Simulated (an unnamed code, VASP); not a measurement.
# MoS2: VASP beside the unnamed code, part 3 of 3

Aim: how closely do two programs agree when they are given the same cell, functional and k mesh? The cell is taken from a series of runs on this material, whose earlier steps may have relaxed, scaled, displaced or heated it; both programs get it as it stands.

VASP 6.6.1 and the unnamed code.

So far: VASP: zone-centre phonons, PBEsol, pair 1; the unnamed code: zone-centre phonons, PBEsol, pair 1; Comparison; the unnamed code: zone-centre phonons, PBEsol, pair 2; VASP: zone-centre phonons, PBEsol, pair 2; Differences.

**8. VASP: zone-centre phonons, PBEsol, pair 3**

Level of this step: PBEsol, no spin polarisation; plane waves and PAW (Mo_sv, S) (VASP).

Second derivatives magnify differences that forces hide, and they need a tight electronic threshold.

Input file INCAR:

```
SYSTEM = MoS2
PREC = Accurate
ENCUT = 500
EDIFF = 1E-08
NELM = 120
ISMEAR = 0
SIGMA = 0.01
LREAL = .FALSE.
ALGO = Normal
GGA = PS
NBANDS = 19
LASPH = .TRUE.
LORBIT = 11
LWAVE = .FALSE.
LCHARG = .FALSE.
ISIF = 2
LDIPOL = .TRUE.
IDIPOL = 3
DIPOL = 0.5 0.5 0.333
LVHAR = .TRUE.
IBRION = 8
GGA_COMPAT = .FALSE.
EFERMI = MIDGAP
NELMDL = -8
KPAR = 2
```

Input file POSCAR:

```
MoS2
1.0
    3.1406000642      0.0000000000      0.0000000000
   -1.5703000321      2.7742362275      0.0000000000
    0.0000000000      0.0000000000     30.0000000000
Mo S
1 2
Direct
    0.3340709149      0.6681418298      0.3333333333
    0.6662978759      0.3325957518      0.3849198591
    0.6662978759      0.3325957518      0.2817468076
```

Input file KPOINTS:

```
Automatic mesh
0
Gamma
12 12 1
0 0 0
```

PAW data sets: Mo_sv and S (PBE family, release 64).

Run with:

```bash
mpirun -np 2 vasp_std
```

Numbers of over 12 decimals in the logs are rounded to 6 here.

The program printed:

```text
[... set-up lines as in an earlier step ...]
 entering main loop
       N       E                     dE             d eps       ncg     rms          rms(c)
DAV:   1     0.149364550392E+03    0.14936E+03   -0.12678E+04  2306   0.994E+02
DAV:   2    -0.110909416570E+02   -0.16046E+03   -0.15610E+03  2291   0.213E+02
DAV:   3    -0.247459680762E+02   -0.13655E+02   -0.13600E+02  2241   0.576E+01
DAV:   4    -0.249088383827E+02   -0.16287E+00   -0.16226E+00  2086   0.719E+00
[...]
DAV:  28    -0.234106463058E+02   -0.72259E-07    0.42423E-10  1302   0.697E-05    0.337E-05
DAV:  29    -0.234106463235E+02   -0.17732E-07    0.67806E-10  1096   0.317E-05    0.137E-05
DAV:  30    -0.234106463267E+02   -0.32105E-08    0.71714E-10  1072   0.180E-05
   1 F= -.23410646E+02 E0= -.23410646E+02  d E =0.000000E+00
 Linear response reoptimize wavefunctions to high precision
DAV:   1    -0.234106463278E+02   -0.10346E-08    0.74945E-10  1159   0.104E-05
DAV:   2    -0.234106463278E+02   -0.18190E-10    0.75703E-10  1141   0.358E-06
 Linear response DOF=           6
 Linear response progress:
[...]
RMM:  12    -0.921946726921E-01   -0.10487E-06   -0.23893E-09  3009   0.590E-05    0.423E-06
RMM:  13    -0.921946551401E-01    0.17552E-07    0.11686E-08  3132   0.503E-05    0.139E-06
RMM:  14    -0.921946579209E-01   -0.27808E-08   -0.66988E-08  2719   0.464E-05    0.104E-06
 first order change of Fermi-energy  -0.18901E-01
 force on displaced ion       2 direction 2 :  -0.000  -9.757   0.300
 Linear response progress:
  Degree of freedom:   6/  6
       N       E                     dE             d eps       ncg     rms          rms(c)
RMM:   1    -0.209803887173E+00   -0.20980E+00   -0.28683E-01  4250   0.231E+00
RMM:   2    -0.152683823861E+00    0.57120E-01   -0.25196E-02  2771   0.798E-01    0.412E-01
RMM:   3    -0.148252429015E+00    0.44314E-02   -0.19409E-02  2829   0.465E-01    0.316E-01
RMM:   4    -0.146844986888E+00    0.14074E-02   -0.14513E-03  2518   0.173E-01    0.163E-01
[...]
RMM:  25    -0.147546911634E+00   -0.37436E-07   -0.11887E-07  2751   0.569E-05    0.285E-07
RMM:  26    -0.147546926443E+00   -0.14809E-07   -0.94192E-08  2557   0.564E-05    0.163E-07
RMM:  27    -0.147546930258E+00   -0.38143E-08   -0.22634E-08  2419   0.560E-05    0.190E-07
 first order change of Fermi-energy   0.27021E+00
 force on displaced ion       2 direction 3 :   0.000   0.306 -10.226
 Linear response finished
```

Hardware: 2 MPI ranks of Intel Xeon Platinum 8259CL at 2.50GHz (Skylake/Cascade Lake), shared host.

Parts of OUTCAR (step 8):

```text
  Total       -0.3458797     -1.4466708     -0.0206740      0.0000000      0.0000000      0.0000000
  in kB       -2.1201094     -8.8675364     -0.1267239      0.0000000      0.0000000      0.0000000
  external PRESSURE =      -3.7047899 kB  Pullay stress =       0.0000000 kB

 POSITION                                       TOTAL-FORCE (eV/Angst)
 -----------------------------------------------------------------------------------
      0.00000      1.85358     10.00000         0.000000     -0.000381      0.000000
      1.57030      0.92270     11.54760        -0.000000      0.000191      0.000779
      1.57030      0.92270      8.45240        -0.000000      0.000191     -0.000779
 -----------------------------------------------------------------------------------
    total drift:                               -0.000000      0.000154      0.000076

[... 1 part as in an earlier step ...]

[... 1 further part left out ...]
```

**9. The unnamed code: zone-centre phonons, PBEsol, pair 3**

The same cell, functional and mesh now go to the unnamed code, which takes its cutoff from its data sets.

The cell is taken from a series of runs on this material, whose earlier steps may have relaxed, scaled, displaced or heated it; both programs get it as it stands.

Input file input.yaml:

```yaml
crystal:
  lattice:
    - [3.1406000642, 0.0, 0.0]
    - [-1.5703000321, 2.7742362275, 0.0]
    - [0.0, 0.0, 30.0]
  atoms:
    - { symbol: Mo, position: [0.3340709149, 0.6681418298, 0.3333333333] }
    - { symbol: S, position: [0.6662978759, 0.3325957518, 0.3849198591] }
    - { symbol: S, position: [0.6662978759, 0.3325957518, 0.2817468076] }
  periodic: [true, true, false]
kpoints:
  mp_grid: { grid: [12, 12, 1] }
hamiltonian:
  xc: pbesol
  pseudopotentials: { kind: paw, paw: { folder: soft_1 }, xc_functional: pbe }
scf:
  occupations: { method: fixed }
output:
  eigenvalues: true
phonons:
  method: dfpt
```

Run with:

```bash
dft run input.yaml --threads 4 --pin off --max-ram 16384MiB --backend cpu --events-out ev --progress --plain --runs-dir out
```

The program printed:

```text
[...]
Crystal: 3 atoms, lattice volume = 261.383 Å³
Basis set: ecut = 420 eV, 5109 PW (Γ), exchange–correlation on 48×48×432 points (8 copies of the dense FFT grid, shifted against one another)
Bands: 17, of which v1, the nominal top of the filled ones, is band 13 counted from 1 (12 counted from 0)
Symmetry: 4 space group operations
k-points: 43 of 144 (irreducible under 2 space group operations, time reversal used)
[...]
k-point 2: bands = [... 9 lower, -8.1590, -7.9956, -7.0608, -6.2851, -3.6822, -3.3858, -3.1872, -2.5279]
  k-point 42: bands = [... 9 lower, -9.2763, -8.9020, -7.5502, -6.5922, -3.7451, -3.0228, -2.8803, -1.2935]
[...]
ASR residual: 3.544e-4 → 0.000e0 eV/Å²; symmetrization residual: 4.461e-6 eV/Å²
  ASR residual per site (eV/Å²): 3.54e-4 4.75e-5 4.75e-5
  Γ frequencies (cm⁻¹): 0.00 0.00 0.00 281.50 284.43 378.80 384.22 405.72 467.70
[...]
[key lines of the parts left out:]
SCF converged after 10 iterations
Free energy (F): -6670.159852 eV
Fermi energy:    -5.958137 eV
```

Wall time 28 s (4 threads of Intel Xeon Platinum 8488C (Sapphire Rapids), shared host); peak memory 1.1 GiB.

**10. Comparison**

Compared:

```csv
quantity,unnamed code,VASP,difference
frequency 1 of the sorted lists (cm⁻¹),0.0,-219.9,+219.9
```

That frequency is where the two lists differ most. Here are all the zone-centre modes by rising frequency (cm⁻¹; imaginary ones negative). Three are rigid translations and should lie at zero:

```
program                                                        modes
 unnamed     0.0, 0.0, 0.0, 281.5, 284.4, 378.8, 384.2, 405.7, 467.7
   VASP  -219.9, -0.1, 0.0, 281.5, 284.2, 378.6, 384.0, 405.5, 490.2
```

Not compared: the zone-centre modes one by one (VASP has an acoustic mode far from zero). Where the cell holds vacuum, a pressure given here is an average over it and none of the material.

**11. Summary of results**

```json
{"difference in frequency 1 of the sorted lists (zone-centre phonons, PBEsol, pair 1)": "220 cm⁻¹", "difference in frequency 1 of the sorted lists (zone-centre phonons, PBEsol, pair 2)": "220 cm⁻¹", "difference in frequency 1 of the sorted lists (zone-centre phonons, PBEsol, pair 3)": "220 cm⁻¹"}
```

In words: The difference in frequency 1 of the sorted lists is 220 cm⁻¹ (zone-centre phonons, PBEsol, pair 1). What causes the difference of the zone-centre phonons, PBEsol, pair 1 pair stays open here. What causes the difference of the zone-centre phonons, PBEsol, pair 2 pair stays open here. What causes the difference of the zone-centre phonons, PBEsol, pair 3 pair stays open here. Such differences can come from data sets, numerical settings and the points named under the comparisons, not from the functional's error against experiment.

**A fault in the set-up: the dipole correction in a response run**

Step 2, named below, is in an earlier part.

The input of VASP's phonon run in step 8 combines linear response (IBRION = 8) with the dipole correction (LDIPOL). VASP doesn't warn of that, but in this version the combination can spoil the modes that move atoms along the normal. The modes show it: a free slab can be moved in any direction at no cost, so three of them must be zero, yet only two lie within 10 cm⁻¹ of zero.

The rerun leaves the dipole correction out. Changes to INCAR:

```diff
-LDIPOL = .TRUE.
-IDIPOL = 3
-DIPOL = 0.5 0.5 0.333
-LVHAR = .TRUE.
-KPAR = 2
+KPAR = 16
```

KPAR shares the k points among the ranks. The runs of the test:

| run | LDIPOL |
| --- | --- |
| first run | on |
| rerun | off |
| finite displacements | on |

The modes in cm⁻¹, with imaginary ones negative and each column sorted, so that a row need not be the same vibration throughout:

| no. | first run | rerun | finite displacements | unnamed code, unchanged |
| --- | --- | --- | --- | --- |
| 1 | -219.9 | -0.1 | -0.1 | 0.0 |
| 2 | -0.1 | -0.1 | -0.1 | 0.0 |
| 3 | 0.0 | 0.0 | 0.0 | 0.0 |
| 4 | 281.5 | 281.4 | 281.3 | 281.5 |
| 5 | 284.2 | 284.2 | 284.2 | 284.4 |
| 6 | 378.6 | 378.6 | 378.5 | 378.8 |
| 7 | 384.0 | 384.0 | 383.9 | 384.2 |
| 8 | 405.5 | 405.3 | 405.3 | 405.7 |
| 9 | 490.2 | 467.7 | 467.7 | 467.7 |

Finite displacements (IBRION = 6) are an independent check, and do work with the dipole correction. Row by row, the rerun and that check differ by at most 0.1 cm⁻¹. The first run was on 2 MPI ranks of Intel Xeon Platinum 8259CL at 2.50GHz (Skylake/Cascade Lake), shared host. The new runs used another build of VASP 6.6.1, on 16 MPI ranks of AMD EPYC (Zen 4) in a virtual machine, shared host.

Other runs of this study shared this setting, and were rerun too (modes are numbered from the lowest):

| run | quantity | first | rerun |
| --- | --- | --- | --- |
| PBEsol phonon run, first cell vector 3.172 Å (step 2) | mode 1 (cm⁻¹) | -219.8 | -0.2 |
|  | mode 9 (cm⁻¹) | 490.2 | 467.7 |
| PBEsol phonon run, first cell vector 3.203 Å | mode 1 (cm⁻¹) | -219.9 | -0.1 |
|  | mode 9 (cm⁻¹) | 490.2 | 467.7 |

Row by row, the first run and the rerun differ most at no. 1 (-219.9 against -0.1 cm⁻¹) and no. 9 (490.2 against 467.7 cm⁻¹). Row by row, the rerun and the unnamed code differ by at most 0.5 cm⁻¹. These values supersede the first ones. Other numbers and conclusions above still rest on the first settings, and may be off too.

[Lines on the potential files, build, host, timing and source positions are cut from VASP's logs without a mark.]

[Logs are printed without paths, hosts, clocks, repeated set-up lines and the standing remarks that a program may print on its own settings, such as how far it seeks lower states.]

[Hosts, paths, dates, database ids (printed as entryN), source tags and the programs' standing remarks are cut or masked in the printed files.]

[VASP runs that did not converge can be left out without a line of their own.]
